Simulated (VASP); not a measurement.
# CsSnI3: Cs into a neighbouring Cs vacancy, part 4 of 4

Aim: the barrier for one hop in CsSnI3: Cs into a neighbouring Cs vacancy. The start is a cell from a database of measured crystal structures.

VASP 6.6.1; PBE; plane waves and PAW (Cs_sv, I, Sn).

So far. Step 3 (Relax the start): The run ended after 10 ionic steps, 0.081 eV below its first step, once the forces on the free atoms met EDIFFG = -0.05. Step 4 (Relax the end): The run ended after 9 ionic steps, 0.078 eV below its first step, once the forces on the free atoms met EDIFFG = -0.05.

The database entry behind the starting cell lists a temperature of 500 K, so it need not match the best structure at ambient conditions.

## 5. Nudged elastic band

Images on a straight line between the ends relax across the path, while springs keep them spaced along it.

This cell carries charge -1, set by NELECT and balanced by a uniform background.

INCAR reads:

```
SYSTEM = Cs3Sn4I12
PREC = Normal
ENCUT = 280
EDIFF = 1E-05
NELM = 120
ISMEAR = 0
SIGMA = 0.05
LREAL = Auto
ALGO = Fast
GGA = PE
NELECT = 128
NBANDS = 83
LWAVE = .FALSE.
LCHARG = .FALSE.
LASPH = .TRUE.
IMAGES = 3
SPRING = -5
IBRION = 1
POTIM = 0.3
NSW = 60
EDIFFG = -0.05
ISYM = 0
ISIF = 0
```

POSCAR reads:

```
Cs3Sn4I12
1.0
   -6.2299366195      6.2299366195      6.2299366195
    6.2299366195     -6.2299366195      6.2299366195
    6.2299366195      6.2299366195     -6.2299366195
Cs I Sn
3 12 4
Direct
    0.5026889725      0.5016534050      0.0024132865
    0.5029284014      0.9990141121      0.4996311867
    0.0012128038      0.4997739495      0.5004569462
    0.2562367417      0.2573000519      0.5130591497
    0.7432217370      0.7419297749      0.4844241731
    0.7431080245      0.2575267094      0.0011718798
    0.2555317649      0.7407877938      0.9964789867
    0.2588337261      0.5140300132      0.2556693727
    0.7417099358      0.9951109473      0.2510320269
    0.7442532344      0.4869508264      0.7435295608
    0.2546226074      0.0023945417      0.7454530582
    0.5148346574      0.2570476022      0.2588339259
    0.9991160921      0.7442213881      0.2548649644
    0.9926385111      0.2538634186      0.7387702556
    0.4841198630      0.7452057606      0.7398538462
    0.5014924329      0.5013895656      0.5034420113
    0.0010978370      0.0006894552      0.5016297454
    0.0014989566      0.5003586587      0.0020865728
    0.5004458261      0.0019957264      0.0020317740
```

KPOINTS reads:

```
Automatic mesh
0
Gamma
2 2 2
0 0 0
```

00/POSCAR reads:

```
Cs3Sn4I12
1.0
   -6.2299366195      6.2299366195      6.2299366195
    6.2299366195     -6.2299366195      6.2299366195
    6.2299366195      6.2299366195     -6.2299366195
Cs I Sn
3 12 4
Direct
    0.5026889725      0.5016534050      0.0024132865
    0.5029284014      0.9990141121      0.4996311867
    0.0012128038      0.4997739495      0.5004569462
    0.2562367417      0.2573000519      0.5130591497
    0.7432217370      0.7419297749      0.4844241731
    0.7431080245      0.2575267094      0.0011718798
    0.2555317649      0.7407877938      0.9964789867
    0.2588337261      0.5140300132      0.2556693727
    0.7417099358      0.9951109473      0.2510320269
    0.7442532344      0.4869508264      0.7435295608
    0.2546226074      0.0023945417      0.7454530582
    0.5148346574      0.2570476022      0.2588339259
    0.9991160921      0.7442213881      0.2548649644
    0.9926385111      0.2538634186      0.7387702556
    0.4841198630      0.7452057606      0.7398538462
    0.5014924329      0.5013895656      0.5034420113
    0.0010978370      0.0006894552      0.5016297454
    0.0014989566      0.5003586587      0.0020865728
    0.5004458261      0.0019957264      0.0020317740
```

01/POSCAR reads:

```
Cs3Sn4I12
1.0
   -6.2299366195      6.2299366195      6.2299366195
    6.2299366195     -6.2299366195      6.2299366195
    6.2299366195      6.2299366195     -6.2299366195
Cs I Sn
3 12 4
Direct
    0.6264029325      0.6260501655      0.0011710002
    0.5017913478      0.9988102752      0.4997426501
    0.0007924994      0.4992310750      0.4999616699
    0.2527161753      0.2533884388      0.5065509201
    0.7470491306      0.7451949747      0.4924935042
    0.7470653251      0.2534048894      0.0013380032
    0.2521247935      0.7448676055      0.9974859276
    0.2553397620      0.5108067890      0.2557171852
    0.7447021360      0.9990032470      0.2523450416
    0.7467971330      0.4902744532      0.7440158211
    0.2520545508     -0.0011033834      0.7448772668
    0.5114179903      0.2537938912      0.2588178366
    1.0020522105      0.7461938306      0.2558768943
    0.9906039010      0.2507167184      0.7399745591
    0.4879153392      0.7483801876      0.7406936210
    0.5010551812      0.5011868973      0.5027102018
    0.0004098598      0.0008892824      0.5010732215
    0.0012980364      0.5008825454      0.0018122648
    0.5000072323      0.0019002119      0.0011855420
```

02/POSCAR reads:

```
Cs3Sn4I12
1.0
   -6.2299366195      6.2299366195      6.2299366195
    6.2299366195     -6.2299366195      6.2299366195
    6.2299366195      6.2299366195     -6.2299366195
Cs I Sn
3 12 4
Direct
    0.7501168925      0.7504469260     -0.0000712861
    0.5006542942      0.9986064383      0.4998541134
    0.0003721951      0.4986882006      0.4994663936
    0.2491956088      0.2494768256      0.5000426904
    0.7508765242      0.7484601744      0.5005628354
    0.7510226257      0.2492830694      0.0015041267
    0.2487178220      0.7489474172      0.9984928684
    0.2518457979      0.5075835647      0.2557649978
    0.7476943363      1.0028955467      0.2536580564
    0.7493410315      0.4935980801      0.7445020815
    0.2494864941     -0.0046013084      0.7443014754
    0.5080013232      0.2505401802      0.2588017474
    1.0049883289      0.7481662730      0.2568888242
    0.9885692910      0.2475700182      0.7411788626
    0.4917108154      0.7515546147      0.7415333958
    0.5006179294      0.5009842290      0.5019783924
   -0.0002781175      0.0010891096      0.5005166976
    0.0010971162      0.5014064321      0.0015379568
    0.4995686384      0.0018046974      0.0003393100
```

03/POSCAR reads:

```
Cs3Sn4I12
1.0
   -6.2299366195      6.2299366195      6.2299366195
    6.2299366195     -6.2299366195      6.2299366195
    6.2299366195      6.2299366195     -6.2299366195
Cs I Sn
3 12 4
Direct
    0.8738308525      0.8748436864     -0.0013135724
    0.4995172406      0.9984026014      0.4999655768
   -0.0000481093      0.4981453261      0.4989711173
    0.2456750424      0.2455652125      0.4935344608
    0.7547039178      0.7517253742      0.5086321666
    0.7549799263      0.2451612494      0.0016702501
    0.2453108506      0.7530272289      0.9994998092
    0.2483518338      0.5043603404      0.2558128103
    0.7506865365      1.0067878464      0.2549710711
    0.7518849300      0.4969217070      0.7449883418
    0.2469184374     -0.0080992335      0.7437256841
    0.5045846562      0.2472864691      0.2587856581
    1.0079244473      0.7501387155      0.2579007540
    0.9865346809      0.2444233179      0.7423831660
    0.4955062915      0.7547290417      0.7423731705
    0.5001806776      0.5007815607      0.5012465829
   -0.0009660947      0.0012889367      0.4999601736
    0.0008961961      0.5019303188      0.0012636488
    0.4991300446      0.0017091828     -0.0005069219
```

04/POSCAR reads:

```
Cs3Sn4I12
1.0
   -6.2299366195      6.2299366195      6.2299366195
    6.2299366195     -6.2299366195      6.2299366195
    6.2299366195      6.2299366195     -6.2299366195
Cs I Sn
3 12 4
Direct
    0.9975448125      0.9992404469     -0.0025558587
    0.4983801870      0.9981987645      0.5000770402
   -0.0004684137      0.4976024516      0.4984758410
    0.2421544760      0.2416535994      0.4870262312
    0.7585313114      0.7549905740      0.5167014977
    0.7589372269      0.2410394294      0.0018363735
    0.2419038792      0.7571070406      1.0005067501
    0.2448578697      0.5011371162      0.2558606228
    0.7536787368      1.0106801461      0.2562840858
    0.7544288286      0.5002453338      0.7454746021
    0.2443503808     -0.0115971586      0.7431498927
    0.5011679891      0.2440327581      0.2587695688
    1.0108605657      0.7521111579      0.2589126839
    0.9845000708      0.2412766177      0.7435874695
    0.4993017677      0.7579034687      0.7432129453
    0.4997434259      0.5005788924      0.5005147734
   -0.0016540720      0.0014887639      0.4994036497
    0.0006952759      0.5024542055      0.0009893408
    0.4986914508      0.0016136683     -0.0013531539
```

Potentials, in the order of the species: Cs_sv, I and Sn (PBE family, release 64).

On the command line:

```bash
$ mpirun -np 3 vasp_std
```

Output:

```text
[banner, memory and clock lines left out]
running    3 mpi-ranks, on    1 nodes
 each image running on    1 cores
[...]
01/POSCAR found :  3 types and      19 ions
 LDA part: xc-table for (Slater+PW92), standard interpolation
[...]
00/POSCAR found :  3 types and      19 ions
[...]
04/POSCAR found :  3 types and      19 ions
 POSCAR, INCAR and KPOINTS ok, starting setup
[...]
entering main loop
       N       E                     dE             d eps       ncg     rms          rms(c)
DAV:   1     0.654049502722E+03    0.65405E+03   -0.32910E+04  1384   0.744E+02
DAV:   2     0.212661016849E+02   -0.63278E+03   -0.61372E+03  1723   0.166E+02
DAV:   3    -0.492842940524E+02   -0.70550E+02   -0.70095E+02  1584   0.625E+01
DAV:   4    -0.514293812225E+02   -0.21451E+01   -0.21406E+01  1776   0.128E+01
BRMIX: very serious problems
 the old and the new charge density differ
 old charge density:   127.00000 new  127.99999
DAV:   5    -0.514630051430E+02   -0.33624E-01   -0.33608E-01  1696   0.167E+00BRMIX: very serious problems
 the old and the new charge density differ
 old charge density:   127.00000 new  127.99999
    0.849E+00
BRMIX: very serious problems
 the old and the new charge density differ
 old charge density:   127.00000 new  127.99999
RMM:   6    -0.501289934924E+02    0.13340E+01   -0.19289E+00  1328   0.231E+00    0.516E+00
RMM:   7    -0.500517828284E+02    0.77211E-01   -0.19327E+00  1328   0.236E+00    0.204E+00
RMM:   8    -0.500588279203E+02   -0.70451E-02   -0.16782E-01  1328   0.949E-01    0.299E-01
RMM:   9    -0.500593800033E+02   -0.55208E-03   -0.26371E-02  1384   0.365E-01    0.267E-01
RMM:  10    -0.500608831339E+02   -0.15031E-02   -0.59806E-03  1406   0.191E-01    0.664E-02
RMM:  11    -0.500609950993E+02   -0.11197E-03   -0.11747E-03  1377   0.888E-02    0.426E-02
RMM:  12    -0.500609965486E+02   -0.14493E-05   -0.27457E-04  1529   0.400E-02    0.234E-02
RMM:  13    -0.500609820516E+02    0.14497E-04   -0.29836E-05   940   0.144E-02    0.552E-03
RMM:  14    -0.500609833949E+02   -0.13433E-05   -0.10497E-05   821   0.790E-03
   1 F= -.50060983E+02 E0= -.50060983E+02  d E =-.500610E+02
[... from here on, the cycles between the ionic steps are left out ...]
   2 F= -.50088317E+02 E0= -.50088317E+02  d E =-.273337E-01
   6 F= -.50243622E+02 E0= -.50243622E+02  d E =-.661533E-02
  11 F= -.50272772E+02 E0= -.50272772E+02  d E =-.561617E-02
  16 F= -.50292809E+02 E0= -.50292809E+02  d E =-.582188E-02
  21 F= -.50309368E+02 E0= -.50309368E+02  d E =-.139327E-03
  26 F= -.50311752E+02 E0= -.50311752E+02  d E =-.286961E-02
  31 F= -.50298669E+02 E0= -.50298669E+02  d E =0.122469E-01
  36 F= -.50300865E+02 E0= -.50300865E+02  d E =0.273716E-02
  41 F= -.50312083E+02 E0= -.50312083E+02  d E =-.574548E-02
  46 F= -.50310619E+02 E0= -.50310619E+02  d E =0.591357E-02
  51 F= -.50311805E+02 E0= -.50311805E+02  d E =-.606039E-02
  56 F= -.50309715E+02 E0= -.50309715E+02  d E =-.102662E-02
  59 F= -.50318418E+02 E0= -.50318418E+02  d E =-.393344E-02
  60 F= -.50305286E+02 E0= -.50305286E+02  d E =0.131314E-01
 BRION: g(F)=  0.251E-02 g(S)=  0.000E+00 retain N=  1 mean eig= 2.25
 eig:   2.251
```

Wall time 1.6 h (3 MPI ranks of AMD EPYC 7R43, shared host); peak memory 1.5 GiB.

Parts of OUTCAR (step 5):

```text
 ion  position               nearest neighbor table
   1  0.626  0.626  0.001-
   2  0.502  0.999  0.500-
   3  0.001  0.499  0.500-
   4  0.253  0.253  0.507-  17 3.11  16 3.12
   5  0.747  0.745  0.492-  16 3.12  17 3.12
   6  0.747  0.253  0.001-  19 3.11  18 3.12
   7  0.252  0.745  0.997-  18 3.11  19 3.12
   8  0.255  0.511  0.256-  18 3.10  16 3.13
   9  0.745  0.999  0.252-  19 3.11  17 3.13
  10  0.747  0.490  0.744-  16 3.10  18 3.13
  11  0.252  0.999  0.745-  17 3.10  19 3.12
  12  0.511  0.254  0.259-  19 3.11  16 3.13
  13  0.002  0.746  0.256-  18 3.11  17 3.13
  14  0.991  0.251  0.740-  17 3.11  18 3.13
  15  0.488  0.748  0.741-  16 3.11  19 3.13
  16  0.501  0.501  0.503-  10 3.10  15 3.11   4 3.12   5 3.12  12 3.13   8 3.13
  17  0.000  0.001  0.501-  11 3.10  14 3.11   4 3.11   5 3.12  13 3.13   9 3.13
  18  0.001  0.501  0.002-   8 3.10  13 3.11   7 3.11   6 3.12  14 3.13  10 3.13
  19  0.500  0.002  0.001-  12 3.11   6 3.11   9 3.11   7 3.12  11 3.12  15 3.13

  tangential force (eV/A)        -0.320662
  left and right image   1.706698  1.708921 A

  tangential force (eV/A)        -0.305671
  left and right image   1.714247  1.713677 A

 k-point     1 :       0.0000    0.0000    0.0000
  band No.  band energies     occupation
    ...
     60       0.4034      2.00000
     61       0.4245      2.00000
     62       1.1398      2.00000
     63       1.3022      2.00000
     64       1.3074      2.00000
     65       2.6298      0.00000
     66       2.7797      0.00000
     67       2.7830      0.00000
     68       2.8966      0.00000
     69       2.8981      0.00000
    ...

 POSITION                                       TOTAL-FORCE (eV/Angst)
 -----------------------------------------------------------------------------------
     -0.00307     -0.01397      7.80871         0.009738      0.003093     -0.305926
      6.22035      0.01000      6.25481         0.000225     -0.001162      0.020635
      6.22586      0.00149      0.01960         0.001916     -0.000321      0.022200
      3.23153      3.21523      0.03944         0.055438      0.055791      0.027347
      2.98890      3.01461      6.26970        -0.060658     -0.052001      0.023067
     -3.00637      3.02314      6.26885         0.056955     -0.055754      0.030003
      9.19999      3.21838      0.04079        -0.057562      0.053911      0.022880
      3.15849      0.00117      3.14192        -0.012198      0.002256     -0.006387
      3.39933     -0.00409      9.46063        -0.035683      0.007014      0.042447
      2.83210      6.23139      3.23204         0.030704      0.001611      0.042271
      9.29568     -0.00075      3.13215         0.008388     -0.008633     -0.008503
      0.00788      3.19402      3.10217         0.001260     -0.013563     -0.022914
      6.23200     -2.82804      3.23387        -0.001668     -0.029901      0.044522
      0.00314      9.25198      3.09375         0.007576      0.010091     -0.024710
[...]
-----------------------------------------------------------------------------------
    total drift:                               -0.009960     -0.018287      0.033464

  FREE ENERGIE OF THE ION-ELECTRON SYSTEM (eV)
  ---------------------------------------------------
  free  energy   TOTEN  =       -50.3052863705 eV

  energy  without entropy=      -50.3052863705  energy(sigma->0) =      -50.30528637

  tangential force (eV/A)        -0.349591
  left and right image   1.691271  1.698716 A

[... 5 parts as in an earlier step ...]

[... 9 further parts left out ...]
[key lines of the parts left out:]
E-fermi :   2.1637
```

CONTCAR:

```
Cs3Sn4I12
   1.00000000000000
    -6.2299366195000001    6.2299366195000001    6.2299366195000001
     6.2299366195000001   -6.2299366195000001    6.2299366195000001
     6.2299366195000001    6.2299366195000001   -6.2299366195000001
  Cs              I               Sn
     3    12     4
Direct
     0.6255870400862582    0.6264617767045407   -0.0013679453595757
     0.5027992945901504    1.0012266766420947    0.5000332125733469
     0.0016926693316966    0.5012458828068495    0.4997920397413145
     0.2612126983298735    0.2625202858673686    0.5174018682199704
     0.7451364018430925    0.7430733073237439    0.4818275743714193
     0.7457531541668622    0.2618390558504859    0.0013460175379912
     0.2615731977975573    0.7416430011676254    0.9966686990686902
     0.2522569816400788    0.5056565198205503    0.2535866131637681
     0.7589601179343444    1.0321100998258825    0.2724942633888981
     0.7595130416349625    0.4866938231877064    0.7274142925217566
     0.2513186811471375    0.9974282288563565    0.7459895180201265
     0.5053176694938437    0.2496052969856123    0.2569773515819380
     0.0325708108930342    0.7597084297410416    0.2731941766123920
     0.9908396907868804    0.2485492517786685    0.7427943090060797
     0.4855932137291925    0.7607780402430564    0.7259519320458498
     0.4983840044609061    0.4989134891009171    0.4929207650113230
     0.0066385727561597    0.0078415040909347    0.5100799725376904
     0.0068207319542733    0.4991003019163196    0.0013087835575970
     0.4977375180787259    0.0079359816113582    0.0011102862308514
```

The band used up its steps before its forces met the threshold, so no barrier is taken from it.

## 6. Outcome

```json
{
 "result": "none"
}
```

The session ends without its result: «nudged elastic band» at charge -1 used up its steps.

## Converging the band

The elastic band in step 5 stopped after 60 ionic steps without meeting its force threshold of 0.05 eV/Å, because NSW = 60 allowed no more. The sign is a missing line: its log doesn't end with «reached required accuracy». So its path isn't yet the one of least energy.

The new tries, beside the failed run:

| run | outcome | wall time |
| --- | --- | --- |
| first run | not converged after 60 ionic steps | 1.6 h |
| more ionic steps | converged after 239 ionic steps | 55 min |

The first run was on 3 MPI ranks of AMD EPYC 7R43 (Zen 3), shared host. The rerun used another build of VASP 6.6.1, on 30 MPI ranks of AMD EPYC (Zen 3) in a virtual machine, shared host. The input that worked differs from the first in these lines:

```diff
-NSW = 60
+NSW = 300
```

VASP rounds the bands to 90 for these ranks. Started by `mpirun -np 30 vasp_std`, it ends with:

```text
DAV:   1    -0.503004869781E+02   -0.34279E-03   -0.18675E-02  1630   0.291E-01    0.461E-02
RMM:   2    -0.503005578145E+02   -0.70836E-04   -0.78036E-04  1440   0.695E-02    0.131E-02
RMM:   3    -0.503005631050E+02   -0.52906E-05   -0.71995E-05  1360   0.253E-02
 239 F= -.50300563E+02 E0= -.50300563E+02  d E =-.410115E-03
 BRION: g(F)=  0.106E-02 g(S)=  0.000E+00 retain N=  1 mean eig= 7.56
 eig:   7.555
 reached required accuracy - stopping structural energy minimisation
```

The images between the ends now lie at +0.200, +0.625 and +0.200 eV from the start, where the unfinished band had +0.195, +0.634 and +0.187 eV.

[Lines on the potential files, build, host, timing and source positions are cut from VASP's logs without a mark.]

[Logs are printed without paths, hosts, clocks, repeated set-up lines and the standing remarks that a program may print on its own settings, such as how far it seeks lower states.]

[Hosts, paths, dates, database ids (printed as entryN), source tags and the programs' standing remarks are cut or masked in the printed files.]

[Runs that stopped without an error message from VASP are left out.]
